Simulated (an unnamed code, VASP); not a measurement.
# Cross-check of MgSc2 (Sc-Mg-Sc stack, (100) layers) between VASP and the unnamed code, part 2 of 2

Aim: how closely do two programs agree when they are given the same cell, functional and k mesh? Of the first pair: The structure shown is the start of the unnamed-code relaxation below; VASP solves that cell, so the two are compared at the walk's first step.

VASP 6.6.1 and the unnamed code.

So far. Step 4 (Comparison): The forces differ by 2.0 meV/Å r.m.s., which is 1.6 % of the r.m.s. force of 0.125 eV/Å (both taken over all components). Where the cell holds vacuum, a pressure given here is an average over it and none of the material. Step 5 (unnamed code: relaxation, PBEsol): This is the run of step 2 again, met here at its other cell.

## Step 6: VASP: single point, PBEsol, relaxed cell, pair 2

Level of this step: PBEsol; plane waves and PAW (Sc_sv, Mg) (VASP).

The same cell, functional, mesh and smearing now go to VASP, with its own data sets.

Contents of INCAR:

```
SYSTEM = MgSc2
PREC = Accurate
ENCUT = 520
EDIFF = 1E-06
NELM = 120
ISMEAR = 0
SIGMA = 0.1
LREAL = .FALSE.
ALGO = Normal
GGA = PS
NBANDS = 18
LASPH = .TRUE.
LORBIT = 11
LWAVE = .FALSE.
LCHARG = .FALSE.
ISIF = 2
LDIPOL = .TRUE.
IDIPOL = 3
DIPOL = 0.5 0.5 0.236
LVHAR = .TRUE.
GGA_COMPAT = .FALSE.
NELMDL = -8
KPAR = 2
```

Contents of POSCAR:

```
MgSc2
1.0
    3.0652333620      0.0000000000      0.0000000000
    0.0000000000      3.0652333620      0.0000000000
    0.0000000000      0.0000000000     32.8625553076
Sc Mg
2 1
Direct
    0.0000000000      0.0000000000      0.1669870120
    0.0000000000      0.0000000000      0.3056262664
    0.5000000000      0.5000000000      0.2363066392
```

Contents of KPOINTS:

```
Automatic mesh
0
Gamma
10 10 1
0 0 0
```

Potentials, in the order of the species: Sc_sv and Mg (PBE family, release 64).

Launch:

```sh
$ mpirun -np 2 vasp_std
```

Numbers of over 12 decimals in the logs are rounded to 6 here.

The log of the run:

```text
[banner, memory and clock lines left out]
running    2 mpi-ranks, on    1 nodes
[...]
[... a notice as in an earlier step ...]

 LDA part: xc-table for (Slater+PW92), standard interpolation
 POSCAR, INCAR and KPOINTS ok, starting setup
[...]
entering main loop
       N       E                     dE             d eps       ncg     rms          rms(c)
DAV:   1     0.309085855895E+03    0.30909E+03   -0.10626E+04  1004   0.982E+02
DAV:   2    -0.228141740849E+01   -0.31137E+03   -0.30703E+03  1092   0.452E+02
DAV:   3    -0.152040204330E+02   -0.12923E+02   -0.12558E+02  1210   0.113E+02
DAV:   4    -0.156004463136E+02   -0.39643E+00   -0.39113E+00  1256   0.155E+01
[...]
DAV:  24    -0.130019893066E+02   -0.29314E-05   -0.11665E-07   516   0.253E-03    0.222E-04
DAV:  25    -0.130019909441E+02   -0.16375E-05   -0.87200E-08   556   0.257E-03    0.122E-04
DAV:  26    -0.130019917976E+02   -0.85356E-06   -0.15904E-08   494   0.128E-03
   1 F= -.13001992E+02 E0= -.12983087E+02  d E =-.378094E-01
```

Parts of OUTCAR (step 6):

```text
  Total        0.0117009      0.0117009      0.0082961      0.0000000      0.0000000      0.0000000
  in kB        0.0607156      0.0607156      0.0430484      0.0000000      0.0000000      0.0000000
  external PRESSURE =       0.0548265 kB  Pullay stress =       0.0000000 kB

 POSITION                                       TOTAL-FORCE (eV/Angst)
 -----------------------------------------------------------------------------------
      0.00000      0.00000      5.48762        -0.000000     -0.000000     -0.006866
      0.00000      0.00000     10.04366         0.000000      0.000000      0.006866
      1.53262      1.53262      7.76564        -0.000000      0.000000      0.000000
 -----------------------------------------------------------------------------------
    total drift:                                0.000000     -0.000000      0.000030

  FREE ENERGIE OF THE ION-ELECTRON SYSTEM (eV)
  ---------------------------------------------------
  free  energy   TOTEN  =       -13.0019917976 eV

  energy  without entropy=      -12.9641824045  energy(sigma->0) =      -12.98308710

[... 1 part as in an earlier step ...]

[... 2 further parts left out ...]
[key lines of the parts left out:]
E-fermi :  -1.8140
```

The run ends at a pressure of 0.01 GPa, with forces up to 0.0069 eV/Å.

## Step 7: Differences

What differs besides the data sets and the points named for the pairs above, as far as they apply: the data sets hold 32 valence electrons in the unnamed code (on its default PAW (the set named soft_2) files) and 24 in VASP. Total energies have different zeros and are not compared.

The largest component of a force difference here is 6 meV/Å. Where the cell holds vacuum, a pressure given here is an average over it and none of the material.

## Step 8: VASP: zone-centre phonons, PBEsol

Second derivatives magnify differences that forces hide, and they need a tight electronic threshold.

INCAR: that of step 6 with these lines changed.

```diff
@@ -2,7 +2,7 @@
 PREC = Accurate
-ENCUT = 520
-EDIFF = 1E-06
+ENCUT = 600
+EDIFF = 1E-08
 NELM = 120
-ISMEAR = 0
-SIGMA = 0.1
+ISMEAR = 1
+SIGMA = 0.2
 LREAL = .FALSE.
@@ -20,2 +20,3 @@
 LVHAR = .TRUE.
+IBRION = 8
 GGA_COMPAT = .FALSE.
```

Contents of POSCAR:

```
MgSc2
1.0
    3.0579338885      0.0000000000      0.0000000000
    0.0000000000      3.0579338885      0.0000000000
    0.0000000000      0.0000000000     32.8625553076
Sc Mg
2 1
Direct
    0.0000000000      0.0000000000      0.1665896694
    0.0000000000      0.0000000000      0.3060236090
    0.5000000000      0.5000000000      0.2363066392
```

Contents of KPOINTS:

```
Automatic mesh
0
Gamma
6 6 1
0 0 0
```

Launch:

```sh
$ mpirun -np 2 vasp_std
```

The log of the run:

```text
[... set-up lines as in an earlier step ...]
 entering main loop
       N       E                     dE             d eps       ncg     rms          rms(c)
DAV:   1     0.343941833439E+03    0.34394E+03   -0.10802E+04   448   0.109E+03
DAV:   2     0.187966996147E+01   -0.34206E+03   -0.33531E+03   544   0.472E+02
DAV:   3    -0.150625810870E+02   -0.16942E+02   -0.16323E+02   570   0.134E+02
DAV:   4    -0.155847384251E+02   -0.52216E+00   -0.51170E+00   544   0.202E+01
[...]
DAV:  29    -0.129342055165E+02   -0.29653E-07    0.53056E-10   258   0.164E-04    0.107E-05
DAV:  30    -0.129342055286E+02   -0.12162E-07    0.88945E-10   242   0.110E-04    0.175E-05
DAV:  31    -0.129342055321E+02   -0.34424E-08    0.96798E-10   228   0.105E-04
   1 F= -.12934206E+02 E0= -.12921564E+02  d E =-.379234E-01
 Linear response reoptimize wavefunctions to high precision
DAV:   1    -0.129342055329E+02   -0.81263E-09    0.10716E-09   282   0.573E-05
DAV:   2    -0.129342055329E+02   -0.32742E-10    0.10962E-09   230   0.338E-05
[...]
RMM:   9    -0.165864095830E-02   -0.69621E-07   -0.56399E-10  1170   0.112E-04    0.118E-05
RMM:  10    -0.165866038425E-02   -0.19426E-07   -0.15287E-10  1103   0.619E-05    0.328E-06
RMM:  11    -0.165866420755E-02   -0.38233E-08   -0.20659E-10  1255   0.324E-05    0.141E-06
 first order change of Fermi-energy   0.14200E-02
 force on displaced ion       3 direction 1 :  -2.675   0.000   0.000
 Linear response progress:
  Degree of freedom:   4/  4
       N       E                     dE             d eps       ncg     rms          rms(c)
RMM:   1    -0.107070317095E-01   -0.10707E-01    0.15124E-02   471   0.310E+00
RMM:   2    -0.137666862901E-01   -0.30597E-02   -0.10012E-02   501   0.821E-01    0.498E-01
RMM:   3    -0.111381399326E+01   -0.11000E+01   -0.25959E-01   777   0.242E+00    0.763E+00
RMM:   4    -0.150755114924E-01    0.10987E+01   -0.18991E-01   474   0.221E+00    0.330E-01
[...]
RMM:  20    -0.637415689479E-02    0.68987E-07   -0.40944E-08   680   0.865E-05    0.343E-05
RMM:  21    -0.637411795101E-02    0.38944E-07   -0.42678E-08   642   0.741E-05    0.560E-06
RMM:  22    -0.637410912633E-02    0.88247E-08   -0.25290E-08   742   0.382E-05    0.661E-06
 first order change of Fermi-energy   0.30528E-01
 force on displaced ion       3 direction 3 :  -0.000  -0.000   2.570
 Linear response finished
```

OUTCAR, selected parts (step 8):

```text
  Total        0.1308910      0.1308910     -0.1267313      0.0000000     -0.0000000      0.0000000
  in kB        0.6824377      0.6824377     -0.6607497      0.0000000     -0.0000000      0.0000000
  external PRESSURE =       0.2347086 kB  Pullay stress =       0.0000000 kB

 POSITION                                       TOTAL-FORCE (eV/Angst)
 -----------------------------------------------------------------------------------
      0.00000      0.00000      5.47456         0.000000      0.000000      0.026094
      0.00000      0.00000     10.05672        -0.000000      0.000000     -0.026094
      1.52897      1.52897      7.76564        -0.000000     -0.000000     -0.000000
 -----------------------------------------------------------------------------------
    total drift:                                0.000000      0.000000      0.000033

[... 2 further parts left out ...]
```

Energies printed during the response cycles are not total energies of the cell.

## Step 9: unnamed code: zone-centre phonons, PBEsol

The same cell, functional, mesh and smearing now go to the unnamed code, which takes its cutoff from its data sets.

The cell is taken from a series of runs on this material, whose earlier steps may have relaxed, scaled, displaced or heated it; both programs get it as it stands.

Contents of input.yaml:

```yaml
crystal:
  lattice:
    - [3.0579338885, 0.0, 0.0]
    - [0.0, 3.0579338885, 0.0]
    - [0.0, 0.0, 32.8625553076]
  atoms:
    - { symbol: Sc, position: [0.0, 0.0, 0.1665896694] }
    - { symbol: Mg, position: [0.5, 0.5, 0.2363066392] }
    - { symbol: Sc, position: [0.0, 0.0, 0.306023609] }
  periodic: [true, true, false]
kpoints:
  mp_grid: { grid: [6, 6, 1] }
hamiltonian:
  xc: pbesol
scf:
  occupations: { method: methfessel_paxton, width: 0.2 }
output:
  eigenvalues: true
phonons:
  method: dfpt
  qmesh: [2, 2, 1]
  temperatures: { t_max: 1000, t_step: 50 }
  qpath:
    path: [[0.0, 0.0, 0.0], [0.0, 0.5, 0.0], [0.5, 0.5, 0.0], [0.0, 0.0, 0.0]]
    npoints: 10
```

Launch:

```sh
$ dft run input.yaml --threads 4 --pin off --max-ram 16384MiB --backend cpu --events-out ev --progress --plain --runs-dir out
```

The log of the run:

```text
[...]
largest difference from the sums on the solved wave vectors: F 2.56e-1 eV, S 3.60e-4 and C_V 1.04e-4 eV/K
  zero-point energy: 0.078657 eV/cell   skipped modes (ω ≤ 0): 26, of them read as no rigid motion or as one in doubt: 23 (2.875e-1 modes/cell left out, lowest -72.50 cm⁻¹)   left out of the sums: 3.28e-2 of the cell's modes: C_V's classical limit lies that fraction below 3 k_B per atom; for a crystal, a wire or a layer, F and S can be off by more, and a phonons.interpolated_qmesh denser along its periods is the remedy for the sampling
[key lines of the parts left out:]
SCF converged after 13 iterations
Free energy (F): -6132.783052 eV
Fermi energy:    -3.515444 eV
```

Elapsed: 69 s, on 4 threads of Arm Neoverse V2, shared host; peak memory 1.1 GiB.

## Step 10: Side by side

What differs besides the data sets and the points named for the pairs above, as far as they apply: VASP's run holds the zone centre alone; the data sets hold 32 valence electrons in the unnamed code (on its default PAW (the set named soft_2) files) and 24 in VASP; the cutoff is 420 eV in the unnamed code and 600 eV in VASP. Total energies have different zeros and are not compared.

The two programs side by side:

| quantity | unnamed code | VASP | difference |
| --- | --- | --- | --- |
| frequency 1 of the sorted lists (cm⁻¹) | 0.0 | -389.5 | +389.5 |

That frequency is where the two lists differ most. Here are all the zone-centre modes by rising frequency (cm⁻¹; imaginary ones negative). Three are rigid translations and should lie at zero:

| program | modes |
| --- | --- |
| unnamed code | 0.0, 0.0, 0.0, 81.5, 81.5, 96.6, 194.6, 194.6, 238.8 |
| VASP | -389.5, -0.2, -0.2, 84.9, 84.9, 99.2, 195.1, 195.1, 597.8 |

Not compared: the zone-centre modes one by one (VASP has an acoustic mode far from zero). Where the cell holds vacuum, a pressure given here is an average over it and none of the material.

## Step 11: Outcome

- r.m.s. force difference (single point, PBEsol, start cell, pair 1): 2.0 meV/Å
- r.m.s. force difference (single point, PBEsol, relaxed cell, pair 2): 2.8 meV/Å
- difference in frequency 1 of the sorted lists (zone-centre phonons, PBEsol): 390 cm⁻¹

The r.m.s. force difference is 2.8 meV/Å (single point, PBEsol, relaxed cell, pair 2), within the 12 meV/Å picked in this series as the mark of a large difference. The data sets hold unlike numbers of valence electrons (32 in the unnamed code and 24 in VASP), so part of the differences may come from the potentials. What causes the difference of the zone-centre phonons, PBEsol pair stays open here. 1 further pair of this series is not shown here. Such differences can come from data sets, numerical settings and the points named under the comparisons, not from the functional's error against experiment.

## Correction: the dipole correction in a response run

The input of VASP's phonon run in step 8 combines linear response (IBRION = 8) with the dipole correction (LDIPOL). VASP doesn't warn of that, but in this version the combination can spoil the modes that move atoms along the normal. The modes show it: a free slab can be moved in any direction at no cost, so three of them must be zero, yet only two lie within 10 cm⁻¹ of zero.

The rerun leaves the dipole correction out. Changes to INCAR:

```diff
-LDIPOL = .TRUE.
-IDIPOL = 3
-DIPOL = 0.5 0.5 0.236
-LVHAR = .TRUE.
```

The runs of the test:

| run | LDIPOL |
| --- | --- |
| first run | on |
| rerun | off |
| finite displacements | on |

The modes in cm⁻¹, with imaginary ones negative and each column sorted, so that a row need not be the same vibration throughout:

| no. | first run | rerun | finite displacements | unnamed code, unchanged |
| --- | --- | --- | --- | --- |
| 1 | -389.5 | -0.2 | -0.2 | 0.0 |
| 2 | -0.2 | -0.2 | 0.0 | 0.0 |
| 3 | -0.2 | -0.2 | 0.0 | 0.0 |
| 4 | 84.9 | 84.9 | 81.8 | 81.5 |
| 5 | 84.9 | 84.9 | 81.8 | 81.5 |
| 6 | 99.2 | 97.4 | 96.9 | 96.6 |
| 7 | 195.1 | 195.1 | 195.0 | 194.6 |
| 8 | 195.1 | 195.1 | 195.0 | 194.6 |
| 9 | 597.8 | 241.4 | 239.8 | 238.8 |

Finite displacements (IBRION = 6) are an independent check, and do work with the dipole correction. Row by row, the rerun and that check differ by at most 3.1 cm⁻¹. The first run was on 2 MPI ranks of AMD EPYC 9R45 (Zen 5), shared host. The new runs used another build of VASP 6.6.1, on 2 MPI ranks of AMD EPYC (Zen 3) in a virtual machine, shared host.

Row by row, the first run and the rerun differ most at no. 1 (-389.5 against -0.2 cm⁻¹) and no. 9 (597.8 against 241.4 cm⁻¹). Row by row, the rerun and the unnamed code differ by at most 3.4 cm⁻¹. These values supersede the first ones. Other numbers and conclusions above still rest on the first settings, and may be off too.

[Lines on the potential files, build, host, timing and source positions are cut from VASP's logs without a mark.]

[Logs are printed without paths, hosts, clocks, repeated set-up lines and the standing remarks that a program may print on its own settings, such as how far it seeks lower states.]

[Hosts, paths, dates, database ids (printed as entryN), source tags and the programs' standing remarks are cut or masked in the printed files.]

[VASP runs that did not converge can be left out without a line of their own.]
